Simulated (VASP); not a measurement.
MgSi2N2, 5 atoms in the cell. The structure is hexagonal, space group P6/mmm (No. 191). Conventional cell: a = 4.311 Å, b = 4.311 Å, c = 3.651 Å, α = 90.00°, β = 90.00°, γ = 120.00°. Within 3.3 Å of Mg (site symmetry 6/mmm) lie 6 N at 2.49 Å and 12 Si at 3.09 Å. Si (site symmetry -6m2) has 2 N at 1.83 Å within 2.4 Å. Within 2.4 Å of N (site symmetry -6m2) lie 2 Si at 1.83 Å. 

```yaml
Program: VASP 6.6.1
Task: relaxation of cell and atoms
Functional: PBE
Potentials_or_basis: VASP PAW PBE potentials, release 64 (Mg_sv, Si, N)
Cutoff: 600 eV
k_mesh: 6 × 6 × 6
Occupations: gaussian, width 0.1 eV
Spin: no spin polarisation
Dipole_correction: no
Further_INCAR_settings: ALGO = Normal; EDIFF = 1e-07; IBRION = 2; EDIFFG = -0.04; NSW = 90; ISIF = 3
```

Potentials or basis: VASP PAW PBE potentials, release 64 (Mg_sv, Si, N).

The run is started by

```bash
$ cat potpaw_PBE.64/Mg_sv/POTCAR potpaw_PBE.64/Si/POTCAR potpaw_PBE.64/N/POTCAR > POTCAR
$ mpirun -np 1 vasp_std > vasp.out
```

Hardware: 1 thread of Intel(R) Xeon(R) Platinum 8559C (Emerald Rapids), on a shared host.

Question: How long does it take, and how much memory?

Answer: Wall time 4.3 min on 1 thread of Intel(R) Xeon(R) Platinum 8559C (Emerald Rapids) (shared host), peak memory 0.21 GiB. Counts: scf iterations 189, k points 28, ion steps 21.

Follow-up:

There is a fault in the input of the VASP run above. ENCUT = 600 eV leaves little margin over the default cutoff (ENMAX) of the Mg_sv potential. An incomplete basis shows most in the stress, where it acts as a false pressure (Pulay stress), and so also in a relaxed cell. The usual choice for stresses is about 1.3 times the largest ENMAX.

So the calculation was run again with this line in the INCAR, and nothing else changed:

```
ENCUT = 650
```

|  | first run | second run |
| --- | --- | --- |
| relaxed volume per atom (Å³) | 12.48 | 12.49 |

Here the values hardly move, which could only be known by checking.

Both runs used VASP 6.6.1, the later one in a build with local bug fixes that don't change this comparison. The second took 200 s on one core of an Intel Xeon 6975P-C, on a shared host.
